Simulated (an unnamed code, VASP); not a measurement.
**Cross-check of Te2Mo between VASP and the unnamed code**

Wanted: the spread between two codes on one cell, functional and k mesh. The cell is taken from a series of runs on this material, whose earlier steps may have relaxed, scaled, displaced or heated it; both programs get it as it stands.

Program: the unnamed code. Level of theory: plane waves, with VASP 6.6.1 beside it; PBEsol. Results are calculated unless marked as measured.

### 1. The starting structure

The cell holds 3 atoms: 1 Mo and 2 Te. Cell: a = 3.386 Å, b = 3.465 Å, c = 31.000 Å, α = 90.0°, β = 90.0°, γ = 119.3°. Vacuum lies along c.

### 2. The unnamed code: zone-centre phonons, PBEsol, pair 1

The unnamed code runs on its PAW soft_1 files.

Second derivatives magnify differences that forces hide, and they need a tight electronic threshold.

input.yaml

```yaml
crystal:
  lattice:
    - [3.3862468046, 0.0, 0.0]
    - [-1.6931234023, 3.0232739756, 0.0]
    - [0.0, 0.0, 31.0]
  atoms:
    - { symbol: Mo, position: [0.3349540071, 0.6699080143, 0.3225806452] }
    - { symbol: Te, position: [0.6658563298, 0.3317126596, 0.38141539] }
    - { symbol: Te, position: [0.6658563298, 0.3317126596, 0.2637459003] }
  periodic: [true, true, false]
kpoints:
  mp_grid: { grid: [9, 9, 1] }
hamiltonian:
  xc: pbesol
  pseudopotentials: { kind: paw, paw: { folder: soft_1 }, xc_functional: pbe }
scf:
  occupations: { method: fixed }
output:
  eigenvalues: true
phonons:
  method: dfpt
```

Command:

```bash
$ dft run input.yaml --threads 4 --pin off --max-ram 16384MiB --backend cpu --events-out ev --progress --plain --runs-dir out
```

Numbers of over 12 decimals in the logs are rounded to 6 here.

Log:

```text
Warning: crystal.symmetry: narrowed to the stabiliser of the run's FFT grids — unitary ops 4 → 2. A phonons.method: dfpt run fills in the rows of the dynamical matrix that it does not solve by its symmetry operations, which is exact only for operations that map its FFT grids onto themselves: filled in by any other, the frequencies could depend on the order in which like atoms are typed, or, by more than the grids' own error, on where the crystal sits among the grids' points. Excluded: 2 operations. The run can therefore solve more perturbations, solve them on more k-points, or both, and cost more. [rest of the remark cut]
Engine: dft, aarch64-unknown-linux-gnu
Pseudopotentials: kind: paw
Pseudopotential: Mo, paw, valence charge 14, recommended cutoff 420 eV (normal), soft_1/Mo.paw
Pseudopotential: Te, paw, valence charge 16, recommended cutoff 420 eV (normal), soft_1/Te.paw
Functional definition: PBEsol
  exchange = pbesol_x
  correlation = pbesol_c
Crystal: 3 atoms, lattice volume = 317.364 Å³
Basis set: ecut = 420 eV, 6189 PW (Γ), exchange–correlation on 48×48×432 points (8 copies of the dense FFT grid, shifted against one another)
Bands: 28, of which v1, the nominal top of the filled ones, is band 23 counted from 1 (22 counted from 0)
Symmetry: 4 space group operations
k-points: 25 of 81 (irreducible under 2 space group operations, time reversal used)
Non-local potential: Mo, projectors of the file, l = 0: 3, l = 1: 2, l = 2: 2, l = 3: 1
Non-local potential: Te, projectors of the file, l = 0: 2, l = 1: 2, l = 2: 2, l = 3: 1
PAW form: soft (Blöchl's): semilocal exchange-correlation on the pseudo side does not see the compensation charge
PAW frozen core: Mo, regenerated for the run's functional, and the local potential with it (the file was generated under x = pbe(κ = 0.804, μ = 0.219515), c = pbe(β = 0.066725))
PAW frozen core: Te, regenerated for the run's functional, and the local potential with it (the file was generated under x = pbe(κ = 0.804, μ = 0.219515), c = pbe(β = 0.066725))
PAW one-centre angular grid: Mo, 590 points (default); XC on 64 Gauss nodes
PAW one-centre angular grid: Te, 590 points (default); XC on 64 Gauss nodes
Initial density: superposition of atomic densities (neutral atoms: chi_scale 0, normalization atom)
Initial wavefunctions: pseudopotential atomic-orbital guess
Functional: x = pbesol(κ = 0.804, μ = 0.123457), c = pbesol(β = 0.046)
SCF iter   1: F=—  HF=-18702.193721 eV  |F-HF|=—  |Δ(HF+E_count)|=         —  Δρ=2.36e-2  dr2=2.42e0  ethr=3.10e-3  ⟨swp⟩=7.4  Hψ=3546  notcnv=0  defer=68
preconditioner: auto → Resta (q_TF=auto, 1.977 Å⁻¹)  ε∞=2.3  [insulator: Δε(μ)=1.370 eV  Ē_g=7.902 eV  n_scr=18 (ndim 8)  ℏωp=8.8 eV  f_vac=0.742  ε∞_Penn≈2.3  vacuum switching on, ρ_ref=4.5e-3 e/Å³]
SCF iter   2: F=—  HF=-18701.625431 eV  |F-HF|=—  |Δ(HF+E_count)|=   5.68e-1  Δρ=1.10e-2  dr2=1.41e0  ethr=3.10e-3  ⟨swp⟩=4.0  Hψ=1600  notcnv=0  defer=70
SCF iter   3: F=—  HF=-18701.563267 eV  |F-HF|=—  |Δ(HF+E_count)|=   6.22e-2  Δρ=1.07e-2  dr2=9.15e-1  ethr=3.06e-3  ⟨swp⟩=3.8  Hψ=1061  notcnv=0  defer=72
SCF iter   4: F=—  HF=-18701.453562 eV  |F-HF|=—  |Δ(HF+E_count)|=   1.10e-1  Δρ=3.21e-3  dr2=3.35e-2  ethr=1.99e-3  ⟨swp⟩=2.3  Hψ=1045  notcnv=0  defer=67
SCF iter   5: F=—  HF=-18701.458232 eV  |F-HF|=—  |Δ(HF+E_count)|=   4.67e-3  Δρ=1.79e-3  dr2=1.72e-2  ethr=7.28e-5  ⟨swp⟩=4.1  Hψ=1590  notcnv=0  defer=75
SCF iter   6: F=—  HF=-18701.456051 eV  |F-HF|=—  |Δ(HF+E_count)|=   2.18e-3  Δρ=7.62e-4  dr2=2.95e-3  ethr=3.74e-5  ⟨swp⟩=3.0  Hψ=969  notcnv=0  defer=75
SCF iter   7: F=—  HF=-18701.455564 eV  |F-HF|=—  |Δ(HF+E_count)|=   4.86e-4  Δρ=2.82e-4  dr2=3.58e-4  ethr=6.41e-6  ⟨swp⟩=3.0  Hψ=999  notcnv=0  defer=75
SCF iter   8: F=—  HF=-18701.455496 eV  |F-HF|=—  |Δ(HF+E_count)|=   6.85e-5  Δρ=2.54e-5  dr2=2.19e-6  ethr=7.79e-7  ⟨swp⟩=3.1  Hψ=1139  notcnv=0  defer=75
SCF iter   9: F=—  HF=-18701.455584 eV  |F-HF|=—  |Δ(HF+E_count)|=   8.84e-5  Δρ=9.68e-6  dr2=1.79e-7  ethr=4.75e-9  ⟨swp⟩=4.1  Hψ=1680  notcnv=0  defer=72
SCF iter  10: F=—  HF=-18701.455584 eV  |F-HF|=—  |Δ(HF+E_count)|=   5.55e-8  Δρ=1.08e-5  dr2=5.94e-7  ethr=3.90e-10  ⟨swp⟩=3.7  Hψ=1575  notcnv=0  defer=72
SCF iter  11: F=—  HF=-18701.455584 eV  |F-HF|=—  |Δ(HF+E_count)|=   1.12e-7  Δρ=1.93e-6  dr2=2.00e-8  ethr=3.90e-10  ⟨swp⟩=3.0  Hψ=1438  notcnv=0  defer=72
SCF iter  12: F=—  HF=-18701.455584 eV  |F-HF|=—  |Δ(HF+E_count)|=   3.56e-9  Δρ=4.20e-7  dr2=8.66e-10  ethr=4.36e-11  ⟨swp⟩=3.8  Hψ=1536  notcnv=0  defer=72
SCF iter  13: F=-18701.455584 eV  HF=-18701.455584 eV  |F-HF|=4.37e-11  |Δ(HF+E_count)|=  1.89e-10  Δρ=1.36e-7  dr2=9.67e-11  ethr=1.00e-12  ⟨swp⟩=26.9  Hψ=8589  notcnv=0
SCF 1 converged in 13 iterations: F = -18701.455584 eV  dr2 = 9.67e-11
  greatest PAW one-centre occupation: 0.998 electrons in one spin orbital (limit 2), on the Mo atom at site 0 (counted from 0), in its partial waves of l = 0
DFPT response loops at Γ: preconditioner auto → none (the input reference at scf.mixing.eps_inf says where Resta's filter doesn't serve); β = 0.50; Broyden in place of MSR1
SCF converged after 13 iterations
Free energy (F): -18701.455584 eV
Harris-Foulkes:  -18701.455584 eV  (|F-HF|=4.37e-11)
Internal energy: -18701.455584 eV  (E = F + TS)
E sigma→0 (E₀):  -18701.455584 eV
Fermi energy:    -4.733193 eV
--- Per-component energies (eV) ---
  E_band       = -1360.707478
  E_kinetic    = 770.854419
  E_local      = -114226.358172  (includes V_loc(G=0)·N_el)
  E_nonlocal   = 289.512614
  E_hartree    = 56593.140241
  E_xc         = -419.198403
  E_vxc        = -424.294721  (∫ρ·V_xc dr)
  E_paw        = -12343.665740  (= ΣΔE_a)
  E_vpaw       = -956.703419  (= ΣTr[D̂ρ^β])
  E_aug_tail   = 0.000222  (compensation charges beyond the density's cutoff)
  E_ewald      = 50633.300314
  E_core_change = 0.958922  (= ΣΔE_core)
  E_smearing   = -0.000000  (= −TS)
  E_closure    = -0.000000  (closes the sum)
  Σ components = -18701.455584   (vs F -18701.455584, Δ=0.00e0)
--- Band table (eV; the first three rows and the last of 25) ---
  k-point 0: bands = [... 19 lower, -6.2603, -5.7017, -5.6054, -5.4955, -1.5368 (-1.5368°), -1.3127 (-1.3127°), -1.2985 (-1.2985°), -0.9656, ... 1 higher]
  k-point 1: bands = [... 19 lower, -6.1058, -5.7092, -5.6766, -5.6059, -2.3109, -2.1841, -1.3468 (-1.3468°), -1.1812, ... 1 higher]
  k-point 2: bands = [... 19 lower, -6.1758, -6.0649, -5.7763, -5.6853, -3.3501, -2.5715, -2.1010, -0.9818, ... 1 higher]
  k-point 24: bands = [... 19 lower, -7.8529, -7.1165, -6.1137, -5.3018, -3.5829, -2.8069, -2.7276, -1.1377, ... 1 higher]
  ° read free of the cell's end (the report's vacuum.weakly_bound_levels)
--- Phonons (Γ-DFPT): 9 representative perturbations + reference, on 25 of 81 k-points (Σ response iterations 37) ---
  ASR residual: 6.526e-4 → 0.000e0 eV/Å²; symmetrization residual: 4.800e-5 eV/Å²
  The last average, over the group as it would stand without the narrowing to the FFT grids, took up to 1.708e-5 eV/Å² of the zone centre's force constants
  ASR residual per site (eV/Å²): 6.53e-4 2.75e-5 3.34e-5
  Γ frequencies (cm⁻¹): 0.00 0.00 0.00 118.15 118.85 173.39 238.12 240.89 296.60
  non-analytic LO–TO correction: not included (Born effective charges unavailable; polar crystals: no LO–TO splitting at Γ)
```

Wall time 70 s (4 threads of Arm Neoverse V1, shared host); peak memory 1.2 GiB.

[end of part 1 of 3]

[Lines on the potential files, build, host, timing and source positions are cut from VASP's logs without a mark.]

[Logs are printed without paths, hosts, clocks, repeated set-up lines and the standing remarks that a program may print on its own settings, such as how far it seeks lower states.]

[Hosts, paths, dates, database ids (printed as entryN), source tags and the programs' standing remarks are cut or masked in the printed files.]

[VASP runs that did not converge can be left out without a line of their own.]
